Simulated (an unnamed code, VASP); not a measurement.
# GaSb in two plane-wave programs

One calculation is typed for both programs; each brings its own data sets. How far apart do they land? The cell is taken from a series of runs on this material, whose earlier steps may have relaxed, scaled, displaced or heated it; both programs get it as it stands.

Calculated with the unnamed code; plane waves, with VASP 6.6.1 beside it; r2SCAN.

## (1) The structure

The structure is cubic, space group F-43m (No. 216). Conventional cell: a = 6.118 Å, b = 6.118 Å, c = 6.118 Å, α = 90.00°, β = 90.00°, γ = 90.00°. Ga has 4 Sb at 2.65 Å nearest. Sb has 4 Ga at 2.65 Å nearest. Farther neighbours are not listed.

## (2) VASP: dielectric response, r2SCAN

The response to a field tests empty states and converges slowly with the mesh.

Lines of VASP's logs that name or quote its potential files are left out.

INCAR

```
SYSTEM = GaSb
PREC = Accurate
ENCUT = 440
EDIFF = 1E-08
NELM = 120
ISMEAR = 0
SIGMA = 0.01
LREAL = .FALSE.
ALGO = Normal
METAGGA = R2SCAN
LASPH = .TRUE.
NBANDS = 15
LORBIT = 11
LWAVE = .FALSE.
LCHARG = .FALSE.
ISIF = 2
LCALCEPS = .TRUE.
LPEAD = .TRUE.
GGA_COMPAT = .FALSE.
EFERMI = MIDGAP
LMIXTAU = .TRUE.
KPAR = 2
```

POSCAR

```
GaSb
1.0
    0.0000000000      3.0590000000      3.0590000000
    3.0590000000      0.0000000000      3.0590000000
    3.0590000000      3.0590000000      0.0000000000
Ga Sb
1 1
Direct
    0.0000000000      0.0000000000      0.0000000000
    0.2500000000      0.2500000000      0.2500000000
```

KPOINTS

```
Automatic mesh
0
Gamma
6 6 6
0 0 0
```

The projector-augmented-wave data sets are Ga_d and Sb (PBE family, release 64).

Started as:

```bash
mpirun -np 2 vasp_std
```

Numbers of over 12 decimals in the logs are rounded to 6 here.

The program printed:

```text
[banner, memory and clock lines left out]
running    2 mpi-ranks, on    1 nodes
 distrk:  each k-point on    1 cores,    2 groups
 distr:  one band on    1 cores,    1 groups

 POSCAR found type information on POSCAR GaSb
 POSCAR found :  2 types and       2 ions
|                                                                             |
|               ----> ADVICE to this user running VASP <----                  |
|                                                                             |
|     You enforced a specific xc type in the INCAR file but a different       |
|     [... a line on the potential file left out ...]
|     I HOPE YOU KNOW WHAT YOU ARE DOING!                                     |
|                                                                             |

 LDA part: xc-table for (None), standard interpolation
 POSCAR, INCAR and KPOINTS ok, starting setup
 FFT: planning ... GRIDC
 FFT: planning ... GRID_SOFT
 FFT: planning ... GRID
 WAVECAR not read
 entering main loop
       N       E                     dE             d eps       ncg     rms          rms(c)
DAV:   1     0.463886975639E+02    0.46389E+02   -0.84166E+03   488   0.136E+03
DAV:   2    -0.336477810748E+02   -0.80036E+02   -0.77542E+02   543   0.291E+02
DAV:   3    -0.393084808710E+02   -0.56607E+01   -0.56471E+01   550   0.664E+01
DAV:   4    -0.394041865166E+02   -0.95706E-01   -0.95692E-01   642   0.961E+00
DAV:   5    -0.394065373687E+02   -0.23509E-02   -0.23508E-02   565   0.131E+00    0.294E+00
DAV:   6    -0.375339359457E+02    0.18726E+01   -0.38807E-01   522   0.990E+00    0.203E+00
DAV:   7    -0.376536450656E+02   -0.11971E+00   -0.35119E-01   536   0.703E+00    0.622E-01
DAV:   8    -0.375611240675E+02    0.92521E-01   -0.22979E-01   487   0.482E+00    0.192E-01
DAV:   9    -0.375713229484E+02   -0.10199E-01   -0.12559E-02   571   0.955E-01    0.232E-01
DAV:  10    -0.375721090520E+02   -0.78610E-03   -0.35945E-03   529   0.590E-01    0.490E-01
DAV:  11    -0.375769331547E+02   -0.48241E-02   -0.19211E-02   529   0.104E+00    0.594E-02
DAV:  12    -0.375744804774E+02    0.24527E-02   -0.19178E-03   578   0.348E-01    0.671E-02
DAV:  13    -0.375768057783E+02   -0.23253E-02   -0.77212E-04   515   0.240E-01    0.557E-02
DAV:  14    -0.375772681471E+02   -0.46237E-03   -0.77582E-04   501   0.207E-01    0.303E-02
[...]
DAV:  18    -0.375774114586E+02    0.24221E-05   -0.61926E-07   501   0.103E-02    0.809E-04
DAV:  19    -0.375774142564E+02   -0.27978E-05   -0.26476E-07   564   0.540E-03    0.538E-04
DAV:  20    -0.375774141533E+02    0.10305E-06   -0.91002E-08   564   0.232E-03    0.364E-05
DAV:  21    -0.375774143752E+02   -0.22182E-06   -0.12125E-08   520   0.105E-03    0.131E-04
DAV:  22    -0.375774142568E+02    0.11837E-06   -0.49555E-09   366   0.102E-03    0.260E-05
DAV:  23    -0.375774143161E+02   -0.59353E-07   -0.15877E-09   366   0.360E-04    0.885E-06
DAV:  24    -0.375774142973E+02    0.18871E-07   -0.15116E-10   275   0.103E-04    0.439E-06
DAV:  25    -0.375774143061E+02   -0.88676E-08   -0.24984E-11   275   0.598E-05
|                                                                             |
|           W    W    AA    RRRRR   N    N  II  N    N   GGGG   !!!           |
|           W    W   A  A   R    R  NN   N  II  NN   N  G    G  !!!           |
|           W    W  A    A  R    R  N N  N  II  N N  N  G       !!!           |
|           W WW W  AAAAAA  RRRRR   N  N N  II  N  N N  G  GGG   !            |
|           WW  WW  A    A  R   R   N   NN  II  N   NN  G    G                |
|           W    W  A    A  R    R  N    N  II  N    N   GGGG   !!!           |
|                                                                             |
|     One or more components of EFIELD_PEAD are too large for comfort. In     |
|     all probability, you are too near to the onset of Zener tunneling.      |
|                                                                             |
|          e |E dot A_1| =  0.00000 > 1/10, E_g/N_1 =  0.00749                |
|          e |E dot A_2| =  0.03059 > 1/10, E_g/N_2 =  0.00749                |
|          e |E dot A_3| =  0.03059 > 1/10, E_g/N_3 =  0.00749                |
|                                                                             |
|     Possible SOLUTIONS:                                                     |
|      ) Choose a smaller electric field.                                     |
|      ) Use a less dense grid of k-points.                                   |
[...]
DMP:  30    -0.375779322213E+02   -0.22041E-06   -0.20939E-06  1020   0.241E-06   0.543E-06
 p_tot=(  0.768E+01  0.768E+01  0.772E+01 )
dp_tot=(  0.243E-03  0.242E-03  0.415E-01 )  diag[e(oo)]=(    ---      ---   14.11390 )
DMP:  31    -0.375779324261E+02   -0.20485E-06   -0.19471E-06  1020   0.225E-06   0.505E-06
 p_tot=(  0.768E+01  0.768E+01  0.772E+01 )
dp_tot=(  0.243E-03  0.242E-03  0.415E-01 )  diag[e(oo)]=(    ---      ---   14.13241 )
DMP:  32    -0.375779326165E+02   -0.19035E-06   -0.18107E-06  1020   0.209E-06   0.469E-06
 p_tot=(  0.768E+01  0.768E+01  0.772E+01 )
dp_tot=(  0.242E-03  0.242E-03  0.416E-01 )  diag[e(oo)]=(    ---      ---   14.15009 )
DMP:  33    -0.375779327934E+02   -0.17696E-06   -0.16840E-06  1020   0.194E-06   0.437E-06
 p_tot=(  0.768E+01  0.768E+01  0.772E+01 )
[...]
DMP:  45    -0.375779341600E+02   -0.73894E-07   -0.70651E-07  1020   0.815E-07   0.183E-06
 p_tot=(  0.768E+01  0.768E+01  0.772E+01 )
dp_tot=(  0.242E-03  0.242E-03  0.422E-01 )  diag[e(oo)]=(    ---      ---   14.32527 )
DMP:  46    -0.375779342289E+02   -0.68845E-07   -0.65725E-07  1020   0.758E-07   0.170E-06
 p_tot=(  0.768E+01  0.768E+01  0.772E+01 )
dp_tot=(  0.242E-03  0.242E-03  0.422E-01 )  diag[e(oo)]=(    ---      ---   14.33551 )
DMP:  47    -0.375779342930E+02   -0.64078E-07   -0.61143E-07  1020   0.705E-07   0.158E-06
 p_tot=(  0.768E+01  0.768E+01  0.772E+01 )
dp_tot=(  0.242E-03  0.242E-03  0.422E-01 )  diag[e(oo)]=(    ---      ---   14.34538 )
DMP:  48    -0.375779343524E+02   -0.59429E-07   -0.56881E-07  1020   0.656E-07   0.147E-06
 p_tot=(  0.768E+01  0.768E+01  0.772E+01 )
dp_tot=(  0.242E-03  0.242E-03  0.423E-01 )  diag[e(oo)]=(    ---      ---   14.35489 )
DMP:  49    -0.375779344079E+02   -0.55471E-07   -0.52917E-07  1020   0.610E-07   0.137E-06
 p_tot=(  0.768E+01  0.768E+01  0.772E+01 )
dp_tot=(  0.242E-03  0.242E-03  0.423E-01 )  diag[e(oo)]=(    ---      ---   14.36406 )
DMP:  50    -0.375779344593E+02   -0.51424E-07   -0.49230E-07  1020   0.568E-07   0.128E-06
 p_tot=(  0.768E+01  0.768E+01  0.772E+01 )
dp_tot=(  0.242E-03  0.242E-03  0.423E-01 )  diag[e(oo)]=(    ---      ---   14.37291 )
DMP:  51    -0.375779345071E+02   -0.47869E-07   -0.45800E-07  1020   0.528E-07   0.119E-06
 p_tot=(  0.768E+01  0.768E+01  0.772E+01 )
dp_tot=(  0.242E-03  0.242E-03  0.423E-01 )  diag[e(oo)]=(    ---      ---   14.38143 )
DMP:  52    -0.375779345516E+02   -0.44507E-07   -0.42610E-07  1020   0.492E-07   0.110E-06
 p_tot=(  0.768E+01  0.768E+01  0.772E+01 )
dp_tot=(  0.242E-03  0.242E-03  0.424E-01 )  diag[e(oo)]=(    ---      ---   14.38966 )
DMP:  53    -0.375779345931E+02   -0.41426E-07   -0.39642E-07  1020   0.457E-07   0.103E-06
 p_tot=(  0.768E+01  0.768E+01  0.772E+01 )
dp_tot=(  0.242E-03  0.242E-03  0.424E-01 )  diag[e(oo)]=(    ---      ---   14.39759 )
DMP:  54    -0.375779346315E+02   -0.38434E-07   -0.36881E-07  1020   0.425E-07   0.956E-07
 p_tot=(  0.768E+01  0.768E+01  0.772E+01 )
dp_tot=(  0.242E-03  0.242E-03  0.424E-01 )  diag[e(oo)]=(    ---      ---   14.40524 )
DMP:  55    -0.375779346673E+02   -0.35755E-07   -0.34313E-07  1020   0.396E-07   0.889E-07
 p_tot=(  0.768E+01  0.768E+01  0.772E+01 )
dp_tot=(  0.242E-03  0.242E-03  0.424E-01 )  diag[e(oo)]=(    ---      ---   14.41262 )
DMP:  56    -0.375779347006E+02   -0.33367E-07   -0.31924E-07  1020   0.368E-07   0.827E-07
 p_tot=(  0.768E+01  0.768E+01  0.772E+01 )
dp_tot=(  0.242E-03  0.242E-03  0.425E-01 )  diag[e(oo)]=(    ---      ---   14.41973 )
DMP:  57    -0.375779347316E+02   -0.30920E-07   -0.29702E-07  1020   0.343E-07   0.770E-07
 p_tot=(  0.768E+01  0.768E+01  0.772E+01 )
dp_tot=(  0.242E-03  0.242E-03  0.425E-01 )  diag[e(oo)]=(    ---      ---   14.42660 )
DMP:  58    -0.375779347603E+02   -0.28720E-07   -0.27634E-07  1020   0.319E-07   0.716E-07
 p_tot=(  0.768E+01  0.768E+01  0.772E+01 )
dp_tot=(  0.242E-03  0.242E-03  0.425E-01 )  diag[e(oo)]=(    ---      ---   14.43322 )
DMP:  59    -0.375779347870E+02   -0.26756E-07   -0.25711E-07  1020   0.297E-07   0.666E-07
 p_tot=(  0.768E+01  0.768E+01  0.772E+01 )
dp_tot=(  0.242E-03  0.242E-03  0.425E-01 )  diag[e(oo)]=(    ---      ---   14.43960 )
DMP:  60    -0.375779348119E+02   -0.24920E-07   -0.23922E-07  1020   0.276E-07   0.620E-07
 p_tot=(  0.768E+01  0.768E+01  0.772E+01 )
dp_tot=(  0.242E-03  0.242E-03  0.425E-01 )  diag[e(oo)]=(    ---      ---   14.44576 )
DMP:  61    -0.375779348350E+02   -0.23098E-07   -0.22257E-07  1020   0.257E-07   0.577E-07
 p_tot=(  0.768E+01  0.768E+01  0.772E+01 )
dp_tot=(  0.242E-03  0.242E-03  0.426E-01 )  diag[e(oo)]=(    ---      ---   14.45170 )
DMP:  62    -0.375779348566E+02   -0.21571E-07   -0.20709E-07  1020   0.239E-07   0.537E-07
 p_tot=(  0.768E+01  0.768E+01  0.772E+01 )
dp_tot=(  0.242E-03  0.242E-03  0.426E-01 )  diag[e(oo)]=(    ---      ---   14.45743 )
DMP:  63    -0.375779348766E+02   -0.19966E-07   -0.19268E-07  1020   0.222E-07   0.499E-07
 p_tot=(  0.768E+01  0.768E+01  0.772E+01 )
dp_tot=(  0.242E-03  0.242E-03  0.426E-01 )  diag[e(oo)]=(    ---      ---   14.46295 )
DMP:  64    -0.375779348951E+02   -0.18561E-07   -0.17928E-07  1020   0.207E-07   0.465E-07
 p_tot=(  0.768E+01  0.768E+01  0.772E+01 )
dp_tot=(  0.242E-03  0.242E-03  0.426E-01 )  diag[e(oo)]=(    ---      ---   14.46828 )
DMP:  65    -0.375779349124E+02   -0.17282E-07   -0.16681E-07  1020   0.192E-07   0.432E-07
 p_tot=(  0.768E+01  0.768E+01  0.772E+01 )
dp_tot=(  0.242E-03  0.242E-03  0.426E-01 )  diag[e(oo)]=(    ---      ---   14.47342 )
DMP:  66    -0.375779349285E+02   -0.16122E-07   -0.15521E-07  1020   0.179E-07   0.402E-07
 p_tot=(  0.768E+01  0.768E+01  0.772E+01 )
dp_tot=(  0.242E-03  0.242E-03  0.426E-01 )  diag[e(oo)]=(    ---      ---   14.47838 )
DMP:  67    -0.375779349435E+02   -0.14996E-07   -0.14441E-07  1020   0.167E-07   0.374E-07
 p_tot=(  0.768E+01  0.768E+01  0.772E+01 )
dp_tot=(  0.242E-03  0.241E-03  0.427E-01 )  diag[e(oo)]=(    ---      ---   14.48317 )
DMP:  68    -0.375779349573E+02   -0.13788E-07   -0.13437E-07  1020   0.155E-07   0.348E-07
 p_tot=(  0.768E+01  0.768E+01  0.772E+01 )
dp_tot=(  0.242E-03  0.241E-03  0.427E-01 )  diag[e(oo)]=(    ---      ---   14.48778 )
DMP:  69    -0.375779349703E+02   -0.12992E-07   -0.12503E-07  1020   0.144E-07   0.324E-07
 p_tot=(  0.768E+01  0.768E+01  0.772E+01 )
dp_tot=(  0.242E-03  0.241E-03  0.427E-01 )  diag[e(oo)]=(    ---      ---   14.49223 )
DMP:  70    -0.375779349824E+02   -0.12084E-07   -0.11634E-07  1020   0.134E-07   0.302E-07
 p_tot=(  0.768E+01  0.768E+01  0.772E+01 )
dp_tot=(  0.242E-03  0.241E-03  0.427E-01 )  diag[e(oo)]=(    ---      ---   14.49653 )
DMP:  71    -0.375779349935E+02   -0.11112E-07   -0.10825E-07  1020   0.125E-07   0.281E-07
 p_tot=(  0.768E+01  0.768E+01  0.772E+01 )
dp_tot=(  0.241E-03  0.241E-03  0.427E-01 )  diag[e(oo)]=(    ---      ---   14.50067 )
DMP:  72    -0.375779350040E+02   -0.10530E-07   -0.10072E-07  1020   0.116E-07   0.261E-07
 p_tot=(  0.768E+01  0.768E+01  0.772E+01 )
dp_tot=(  0.241E-03  0.241E-03  0.427E-01 )  diag[e(oo)]=(    ---      ---   14.50466 )
DMP:  73    -0.375779350137E+02   -0.96065E-08   -0.93721E-08  1020   0.108E-07   0.243E-07
 final diagonalization full
 p_tot=(  0.768E+01  0.768E+01  0.772E+01 )
dp_tot=(  0.241E-03  0.241E-03  0.427E-01 )  diag[e(oo)]=(    ---      ---   14.50852 )
   1 F= -.37577935E+02 E0= -.37577935E+02  d E =0.000000E+00
```

From OUTCAR (step 2):

```text
ion  position               nearest neighbor table
   1  0.000  0.000  0.000-   2 2.65   2 2.65   2 2.65   2 2.65
   2  0.250  0.250  0.250-   1 2.65   1 2.65   1 2.65   1 2.65

  LATTYP: Found a face centered cubic cell.
 ALAT       =     6.1180000000

 Subroutine GETGRP returns: Found 24 space group operations
 (whereof 24 operations were pure point group operations)

The static configuration has the point symmetry T_d .

 Found     16 irreducible k-points:

   k-points           NKPTS =     16   k-points in BZ     NKDIM =     16   number of bands    NBANDS=     15

   dimension x,y,z NGX =    30 NGY =   30 NGZ =   30
   dimension x,y,z NGXF=    60 NGYF=   60 NGZF=   60

   ENCUT  =  440.0 eV  32.34 Ry    5.69 a.u.   7.40  7.40  7.40*2*pi/ulx,y,z

   NELECT =      18.0000    total number of electrons

 k-points in reciprocal lattice and weights: Automatic mesh
   0.00000000  0.00000000  0.00000000       0.005
   0.16666667  0.00000000  0.00000000       0.037
   0.33333333  0.00000000  0.00000000       0.037
   0.50000000  0.00000000  0.00000000       0.019
   0.16666667  0.16666667  0.00000000       0.028
   0.33333333  0.16666667  0.00000000       0.111
   0.50000000  0.16666667  0.00000000       0.111
  -0.33333333  0.16666667  0.00000000       0.111
  -0.16666667  0.16666667  0.00000000       0.056
[...]
-0.33333333  0.33333333  0.16666667       0.111
  -0.33333333  0.50000000  0.16666667       0.056

 average (electrostatic) potential at core
       1 -70.5450       2 -92.7619

            Ionic dipole moment: p[ion]=(     7.64750     7.64750     7.64750 ) |e| Angst

 Total electronic dipole moment: p[elc]=(     0.03077     0.03077     0.07326 ) |e| Angst

 MACROSCOPIC STATIC DIELECTRIC TENSOR (including local field effects)
 ------------------------------------------------------
          14.508514     0.000000     0.000000
          -0.000000    14.508514    -0.000000
           0.000000     0.000000    14.508514
 ------------------------------------------------------

 PIEZOELECTRIC TENSOR (including local field effects) (C/m^2)
          XX          YY          ZZ          XY          YZ          ZX
  --------------------------------------------------------------------------------
  x    -0.00000     0.00000     0.00000    -0.00000    -0.68606    -0.00000
  y     0.00000     0.00000     0.00000    -0.00000     0.00000    -0.68606
  z     0.00000     0.00000     0.00000    -0.68606     0.00000     0.00000

 BORN EFFECTIVE CHARGES (including local field effects) (in |e|, cummulative output)
 ---------------------------------------------------------------------------------
 ion    1
    1     1.72720     0.00000    -0.00000
    2     0.00000     1.72720     0.00000
    3    -0.00000     0.00000     1.72720
 ion    2
    1    -1.72720     0.00000     0.00000
    2     0.00000    -1.72720     0.00000
    3    -0.00000     0.00000    -1.72720

  Total        0.1340104      0.1340104      0.1340104     -0.0000000      0.0000000     -0.0000000
  in kB        3.7504262      3.7504262      3.7504262     -0.0000000      0.0000000     -0.0000000
  external PRESSURE =       3.7504262 kB  Pullay stress =       0.0000000 kB

  energy-cutoff  :      440.00
  volume of cell :       57.25
      direct lattice vectors                 reciprocal lattice vectors
     0.000000000  3.059000000  3.059000000    -0.163452109  0.163452109  0.163452109
     3.059000000  0.000000000  3.059000000     0.163452109 -0.163452109  0.163452109
     3.059000000  3.059000000  0.000000000     0.163452109  0.163452109 -0.163452109

 POSITION                                       TOTAL-FORCE (eV/Angst)
 -----------------------------------------------------------------------------------
      0.00000      0.00000      0.00000        -0.000000      0.000000     -0.000000
      1.52950      1.52950      1.52950         0.000000     -0.000000      0.000000
 -----------------------------------------------------------------------------------
    total drift:                               -0.000002     -0.000002     -0.000002
```

The log warns that the applied field is near the limit of Zener tunnelling for this mesh, so the response is less certain.

## A fault in the set-up: the field's strength, and how tightly its response was converged and too coarse a k mesh for the dielectric tensor

The log of VASP's dielectric run in step 2 has this warning:

```text
 -----------------------------------------------------------------------------
|                                                                             |
|           W    W    AA    RRRRR   N    N  II  N    N   GGGG   !!!           |
|           W    W   A  A   R    R  NN   N  II  NN   N  G    G  !!!           |
|           W    W  A    A  R    R  N N  N  II  N N  N  G       !!!           |
|           W WW W  AAAAAA  RRRRR   N  N N  II  N  N N  G  GGG   !            |
|           WW  WW  A    A  R   R   N   NN  II  N   NN  G    G                |
|           W    W  A    A  R    R  N    N  II  N    N   GGGG   !!!           |
|                                                                             |
|     One or more components of EFIELD_PEAD are too large for comfort. In     |
|     all probability, you are too near to the onset of Zener tunneling.      |
|                                                                             |
|          e |E dot A_1| =  0.00000 > 1/10, E_g/N_1 =  0.00749                |
|          e |E dot A_2| =  0.03059 > 1/10, E_g/N_2 =  0.00749                |
|          e |E dot A_3| =  0.03059 > 1/10, E_g/N_3 =  0.00749                |
|                                                                             |
|     Possible SOLUTIONS:                                                     |
|      ) Choose a smaller electric field.                                     |
|      ) Use a less dense grid of k-points.                                   |
|                                                                             |
 -----------------------------------------------------------------------------
```

A finite field only has a stable state while its potential drop over the cells that the k mesh samples stays well below the gap. This field is past VASP's margin for that.

The dielectric tensor of the same run comes from a 6×6×6 mesh. It converges far more slowly with the k mesh than the energy does, because the transitions with the least energy weigh most and often lie in a small part of the zone. VASP doesn't warn of that, so only denser meshes can show it.

The rerun applies a weaker field and has a denser mesh. A weak field changes the energy so little that EDIFF has to be far tighter too. Changes to INCAR:

```diff
-EDIFF = 1E-08
+EDIFF = 1E-11
-NELM = 120
+NELM = 500
+EFIELD_PEAD = 0.001 0.001 0.001
```

KPOINTS:

```
Automatic mesh
0
Gamma
12 12 12
0 0 0
```

VASP rounds the bands to 16 for these ranks. Before and after:

| run | field (eV/Å) | k mesh | ε∞ xx | Born charge xx of the first Ga (e) | Born charge xx of the first Sb (e) |
| --- | --- | --- | --- | --- | --- |
| first run | 0.01 | 6×6×6 | 14.509 | 1.727 | -1.727 |
| tighter thresholds | 0.01 | 6×6×6 | 14.611 | 1.733 | -1.733 |
| test | 0.002 | 9×9×9 | 15.011 | 1.703 | -1.703 |
| rerun | 0.001 | 12×12×12 | 15.195 | 1.694 | -1.694 |

The series hasn't fully settled: in its last step ε∞ xx goes from 15.011 to 15.195 (+1.2 %), so the rerun is still uncertain by at least that much. The warning on the field is gone from the rerun's log. The first run was on 2 MPI ranks of Intel Xeon Platinum 8488C (Sapphire Rapids), shared host. The new runs used another build of VASP 6.6.1, on 16 MPI ranks of AMD EPYC (Zen 4) in a virtual machine, shared host.

ε∞ xx goes from 14.509 to 15.195 (+4.7 %). The piezoelectric tensor changes by up to 6.7 % of its largest element. The new values replace the first ones. The other numbers above are still those of the first settings.

(Part 1 of 2 ends here.)

[Lines on the potential files, build, host, timing and source positions are cut from VASP's logs without a mark.]

[Logs are printed without paths, hosts, clocks, repeated set-up lines and the standing remarks that a program may print on its own settings, such as how far it seeks lower states.]

[Hosts, paths, dates, database ids (printed as entryN), source tags and the programs' standing remarks are cut or masked in the printed files.]

[VASP runs that did not converge can be left out without a line of their own.]
